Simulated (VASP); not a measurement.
# GaIr4 (Im-3m) in VASP: relaxation of cell and atoms with PBE

Aim: the relaxation of cell and atoms of GaIr4 with PBE.

Program: VASP 6.6.1. These are calculated values, not measurements. Logs are shortened: lines on timing, memory, paths and dates and some standing lists are left out, and cuts for length are marked.

## (1) The cell of the first run

Symmetry: Im-3m, No. 229, cubic system. The conventional cell has a = 5.578 Å, b = 5.578 Å, c = 5.578 Å, α = 90.00°, β = 90.00°, γ = 90.00°. Ga (site symmetry m-3m) has 8 Ir at 2.42 Å within 3.2 Å. Ir (site symmetry -3m) has 2 Ga at 2.42 Å and 6 Ir at 2.79 Å within 3.2 Å.

The cell was generated, and may not be a known phase.

## (2) Relaxation of cell and atoms, PBE

File INCAR:

```
SYSTEM = GaIr4
PREC = Accurate
ENCUT = 600
EDIFF = 1E-6
ISMEAR = 0
SIGMA = 0.1
LREAL = .FALSE.
LASPH = .TRUE.
NELM = 100
ALGO = Fast
ISIF = 3
LWAVE = .FALSE.
LCHARG = .FALSE.
GGA = PE
IBRION = 2
NSW = 100
EDIFFG = -0.01
```

File KPOINTS:

```
Automatic mesh
0
G
  10 10 10
  0 0 0
```

File POSCAR:

```
GaIr4
1.0
   -2.7891575513      2.7891575513      2.7891575513
    2.7891575513     -2.7891575513      2.7891575513
    2.7891575513      2.7891575513     -2.7891575513
Ga Ir
1 4
Direct
    0.0000000000      0.0000000000      0.0000000000
    0.0000000000      0.5000000000      0.0000000000
    0.5000000000      0.5000000000      0.5000000000
    0.0000000000      0.0000000000      0.5000000000
    0.5000000000      0.0000000000      0.0000000000
```

Potentials or basis: VASP PAW PBE potentials, release 64 (Ga_d, Ir).

Run with:

```console
$ cat potpaw_PBE.64/Ga_d/POTCAR potpaw_PBE.64/Ir/POTCAR > POTCAR
$ mpirun -np 1 vasp_std > vasp.out
```

OUTCAR:

```text
SYSTEM = GaIr4
   PREC = Accurate
   ENCUT = 600
   EDIFF = 1E-6
   ISMEAR = 0
   LREAL = .FALSE.
   LASPH = .TRUE.
   NELM = 100
   ISIF = 3
   GGA = PE
   IBRION = 2
   NSW = 100
   EDIFFG = -0.01

 ion  position               nearest neighbor table
   1  0.000  0.000  0.000-   2 2.42   3 2.42   4 2.42   5 2.42   4 2.42   2 2.42   5 2.42   3 2.42

   2  0.000  0.500  0.000-   1 2.42   1 2.42   4 2.79   5 2.79   3 2.79   4 2.79   3 2.79   5 2.79

   3  0.500  0.500  0.500-   1 2.42   1 2.42   4 2.79   5 2.79   5 2.79   2 2.79   4 2.79   2 2.79

   4  0.000  0.000  0.500-   1 2.42   1 2.42   3 2.79   5 2.79   2 2.79   2 2.79   5 2.79   3 2.79

   5  0.500  0.000  0.000-   1 2.42   1 2.42   3 2.79   4 2.79   3 2.79   2 2.79   4 2.79   2 2.79

  LATTYP: Found a body centered cubic cell.
 ALAT       =     5.5783151026

  Lattice vectors:

 A1 = (  -2.7891575513,   2.7891575513,   2.7891575513)
 A2 = (   2.7891575513,  -2.7891575513,   2.7891575513)
 A3 = (   2.7891575513,   2.7891575513,  -2.7891575513)

Analysis of symmetry for initial positions (statically):
=====================================================================
 Subroutine PRICEL returns:
 Original cell was already a primitive cell.

 Routine SETGRP: Setting up the symmetry group for a
 body centered cubic supercell.

 Subroutine GETGRP returns: Found 48 space group operations
 (whereof 48 operations were pure point group operations)
 out of a pool of 48 trial point group operations.

The static configuration has the point symmetry O_h .

Analysis of symmetry for dynamics (positions and initial velocities):
=====================================================================
 Subroutine PRICEL returns:
 Original cell was already a primitive cell.

 Routine SETGRP: Setting up the symmetry group for a
 body centered cubic supercell.

 Subroutine GETGRP returns: Found 48 space group operations
 (whereof 48 operations were pure point group operations)
 out of a pool of 48 trial point group operations.

The dynamic configuration has the point symmetry O_h .

 Subroutine INISYM returns: Found 48 space group operations
 (whereof 48 operations are pure point group operations),
 and found     1 'primitive' translations

----------------------------------------------------------------------------------------

                                     Primitive cell

  volume of cell :      86.7919

  direct lattice vectors                    reciprocal lattice vectors
    -2.789157551  2.789157551  2.789157551     0.000000000  0.179265599  0.179265599
     2.789157551 -2.789157551  2.789157551     0.179265599  0.000000000  0.179265599
     2.789157551  2.789157551 -2.789157551     0.179265599  0.179265599  0.000000000

  length of vectors
     4.830962589  4.830962589  4.830962589     0.253519842  0.253519842  0.253519842

  position of ions in fractional coordinates (direct lattice)
     0.000000000  0.000000000  0.000000000
     0.000000000  0.500000000  0.000000000
     0.500000000  0.500000000  0.500000000
     0.000000000  0.000000000  0.500000000
     0.500000000  0.000000000  0.000000000

  ion indices of the primitive-cell ions
   primitive index   ion index
                 1           1
                 2           2
                 3           3
                 4           4
                 5           5

----------------------------------------------------------------------------------------

 KPOINTS: Automatic mesh

Automatic generation of k-mesh.
 Grid dimensions read from file:
 generate k-points for:   10   10   10

 Generating k-lattice:

  Cartesian coordinates                     Fractional coordinates (reciprocal lattice)
     0.000000000  0.017926560  0.017926560     0.100000000  0.000000000  0.000000000
     0.017926560  0.000000000  0.017926560     0.000000000  0.100000000  0.000000000
     0.017926560  0.017926560  0.000000000     0.000000000  0.000000000  0.100000000

  Length of vectors
     0.025351984  0.025351984  0.025351984

  Shift w.r.t. Gamma in fractional coordinates (k-lattice)
     0.000000000  0.000000000  0.000000000

 Subroutine IBZKPT returns following result:
 ===========================================

 Found     47 irreducible k-points:

 Following reciprocal coordinates:
            Coordinates               Weight
  0.000000  0.000000  0.000000      1.000000
  0.100000  0.000000  0.000000     12.000000
  0.200000  0.000000  0.000000     12.000000
  0.300000  0.000000  0.000000     12.000000
  0.400000  0.000000  0.000000     12.000000
  0.500000  0.000000  0.000000      6.000000
[... 16 lines left out ...]
  0.300000  0.300000  0.100000      8.000000
 -0.300000  0.300000  0.100000     24.000000
 [... further k-points ...]
   k-points           NKPTS =     47   k-points in BZ     NKDIM =     47   number of bands    NBANDS=     29
   number of dos      NEDOS =    301   number of ions     NIONS =      5
   total plane-waves  NPLWV =  64000
   dimension x,y,z NGX =    40 NGY =   40 NGZ =   40
   dimension x,y,z NGXF=    80 NGYF=   80 NGZF=   80
   ions per type =               1   4
   NGX,Y,Z   is equivalent  to a cutoff of  13.77, 13.77, 13.77 a.u.
   NGXF,Y,Z  is equivalent  to a cutoff of  27.53, 27.53, 27.53 a.u.
 SYSTEM =  GaIr4
   PREC   = accura    normal or accurate (medium, high low for compatibility)
   ISTART =      0    job   : 0-new  1-cont  2-samecut
   ICHARG =      2    charge: 1-file 2-atom 10-const
   ISPIN  =      1    spin polarized calculation?
   LNONCOLLINEAR =      F non collinear calculations
   LSORBIT =      F    spin-orbit coupling
   LASPH  =      T    aspherical Exc in radial PAW
   ENCUT  =  600.0 eV  44.10 Ry    6.64 a.u.   9.65  9.65  9.65*2*pi/ulx,y,z
   NELM   =    100;   NELMIN=  2; NELMDL= -5     # of ELM steps
   EDIFF  = 0.1E-05   stopping-criterion for ELM
   LREAL  =      F    real-space projection
   EDIFFG = -.1E-01   stopping-criterion for IOM
   NSW    =    100    number of steps for IOM
   IBRION =      2    ionic relax: 0-MD 1-quasi-New 2-CG
   NFREE  =      1    steps in history (QN), initial steepest desc. (CG)
   ISIF   =      3    stress and relaxation
   ISYM   =      2    0-nonsym 1-usesym 2-fastsym
   POTIM  = 0.5000    time-step for ionic-motion
   TEBEG  =    0.0;   TEEND  =   0.0 temperature during run
   PSTRESS=    0.0 pullay stress
   NELECT =      49.0000    total number of electrons
   NUPDOWN=      -1.0000    fix difference up-down
   EMIN   =  10.00;   EMAX   =-10.00  energy-range for DOS
   EFERMI =   0.00;   METHOD = LEGACY
   ISMEAR =     0;   SIGMA  =   0.10  broadening in eV -4-tet -1-fermi 0-gaus
   EFERMI_NEDOS =   21; number of points for ismear=-14 and -15
   IALGO  =     68    algorithm
   IMIX   =      4    mixing-type and parameters
     AMIX     =   0.40;   BMIX     =  1.00
     AMIX_MAG =   1.60;   BMIX_MAG =  1.00
  volume/ion in A,a.u.               =      17.36       117.14
  Fermi-wavevector in a.u.,A,eV,Ry     =   1.353050  2.556894 24.908785  1.830744
  Thomas-Fermi vector in A             =   2.480338
   LORBIT       =      0    0 simple, 1 ext, 2 COOP (PROOUT), +10 PAW based schemes
   GGA     = PE    functional components
   LHFCALC =     F    Hartree Fock is set to
   AEXX    =    0.0000 exact exchange contribution
   IVDW    =     0    specifies the selected vdW correction
   LEPSILON=     F    determine dielectric tensor
   LRPA    =     F    only Hartree local field effects (RPA)
 conjugate gradient relaxation of ions
 non-spin polarized calculation
 RMM-DIIS sequential band-by-band and
 Gauss-broadening in eV      SIGMA  =   0.10
  energy-cutoff  :      600.00
  volume of cell :       86.79
 maximum number of plane-waves:      2914
   NGX = 19   NGY = 19   NGZ = 19

--------------------------------------- Ionic step        1  -------------------------------------------

 number of electron      48.9999995 magnetization

 Free energy of the ion-electron system (eV)
  ---------------------------------------------------
  ext. energy  EPLUGINS =         0.00000000
  ---------------------------------------------------
  free energy    TOTEN  =       -33.65619315 eV

  energy without entropy =      -33.62165710  energy(sigma->0) =      -33.63892513

------------------------ aborting loop because EDIFF is reached ----------------------------------------

  FORCE on cell =-STRESS in cart. coord.  units (eV):
  Direction    XX          YY          ZZ          XY          YZ          ZX
  --------------------------------------------------------------------------------------
  -------------------------------------------------------------------------------------
  Total        0.2508134      0.2508134      0.2508134     -0.0000000     -0.0000000     -0.0000000
  in kB        4.6300134      4.6300134      4.6300134     -0.0000000     -0.0000000     -0.0000000
  external PRESSURE =       4.6300134 kB  Pullay stress =       0.0000000 kB
[... 63 lines left out ...]
  energy  without entropy=      -33.6202874295  energy(sigma->0) =      -33.63773429

--------------------------------------- Ionic step        3  -------------------------------------------

 number of electron      48.9999993 magnetization

 Free energy of the ion-electron system (eV)
  ---------------------------------------------------
  ext. energy  EPLUGINS =         0.00000000
  ---------------------------------------------------
  free energy    TOTEN  =       -33.65647924 eV

  energy without entropy =      -33.62183165  energy(sigma->0) =      -33.63915544

 E-fermi :   6.2370     XC(G=0): -12.2826

 val. band max:        6.2345782647   @ k =   0.3000   0.0000   0.0000
 cond. band min:       6.2393357314   @ k =  -0.3000   0.3000   0.2000
 fundamental gap:      0.0047574667
 Fermi energy:         6.2369903176

 k-point     1 :       0.0000    0.0000    0.0000
  band No.  band energies     occupation
      1      -8.1355      2.00000
      2      -8.1355      2.00000
      3      -8.1355      2.00000
      4      -7.9546      2.00000
      5      -7.9546      2.00000
      6      -4.1992      2.00000
[... 757 lines left out ...]
     28       8.1975      0.00000
     29       9.7739      0.00000

 [... further k-points ...]

------------------------ aborting loop because EDIFF is reached ----------------------------------------

  FORCE on cell =-STRESS in cart. coord.  units (eV):
  Direction    XX          YY          ZZ          XY          YZ          ZX
  --------------------------------------------------------------------------------------
  -------------------------------------------------------------------------------------
  Total        0.0046628      0.0046628      0.0046628      0.0000000     -0.0000000      0.0000000
  in kB        0.0858758      0.0858758      0.0858758      0.0000000     -0.0000000      0.0000000
  external PRESSURE =       0.0858758 kB  Pullay stress =       0.0000000 kB
[... 20 lines left out ...]
  FREE ENERGIE OF THE ION-ELECTRON SYSTEM (eV)
  ---------------------------------------------------
  free  energy   TOTEN  =       -33.6564792360 eV

  energy  without entropy=      -33.6218316528  energy(sigma->0) =      -33.63915544

 reached required accuracy - stopping structural energy minimisation
```

It took 5.2 min on 1 thread of AMD EPYC 9R45 (Zen 5), shared host; peak memory 0.3 GiB.

What came out:

| Item | Value |
| --- | --- |
| Free energy | -33.6565 eV |
| Relaxed volume | 17.40 Å³/atom |
| Relaxed cell | a = 4.835 Å, b = 4.835 Å, c = 4.835 Å, α = 109.47°, β = 109.47°, γ = 109.47° |
| Space group after relaxing (to 0.1 Å) | Im-3m (No. 229) |
| Energy gained by relaxing | 0.1 meV/atom |
| Ionic steps | 3 |
| Pressure after relaxing | 0.0 GPa |

Step by step:
```csv
step,energy change (eV),largest force (eV/Å),pressure (GPa),volume (Å³)
1,0.0000,0.0000,0.46,86.79
2,0.0010,0.0000,-0.96,87.42
3,-0.0003,0.0000,0.01,86.99
```

Final structure:
```xyz
5
Lattice="-2.7913 2.7913 2.7913 2.7913 -2.7913 2.7913 2.7913 2.7913 -2.7913" Properties=species:S:1:pos:R:3 pbc="T T T"
Ga    0.0000    0.0000    0.0000
Ir    1.3957   -1.3957    1.3957
Ir    1.3957    1.3957    1.3957
Ir    1.3957    1.3957   -1.3957
Ir   -1.3957    1.3957    1.3957
```

Caveat: the highest band isn't always empty, so the run may have too few bands; spin-orbit coupling is left out, which moves the levels of the heavy elements.

Checking the settings:

The output of the VASP run above holds a warning:

```
Your highest band is occupied at some k-points! Unless you are
performing a calculation for an insulator or semiconductor, without
unoccupied bands, you have included TOO FEW BANDS!! Please increase
the parameter NBANDS in file INCAR to ensure that the highest band
is unoccupied at all k-points. It is always recommended to include
a few unoccupied bands to accelerate the convergence of
molecular-dynamics runs (even for insulators or semiconductors),
since the presence of unoccupied bands improves wavefunction
prediction and helps to suppress 'band-crossings'.
```

With 29 bands the highest one wasn't always empty. A run without an empty band can't tell whether further states should be occupied, and if they should, its results are off.

So the calculation was run again with this line in the INCAR, all else as before:

```
NBANDS = 41
```

The warning no longer appears.

|  | first run | second run |
| --- | --- | --- |
| energy per atom, σ → 0 (eV) | -6.7278 | -6.7278 |
| relaxed volume per atom (Å³) | 17.40 | 17.40 |
| relaxed length of the first cell vector (Å) | 4.835 | 4.835 |

Here the values hardly move, which could only be known by checking.

Both runs used VASP 6.6.1, the later one in a build with local bug fixes. The second took 268 s on one core of an Intel Xeon 6975P-C, on a shared host.
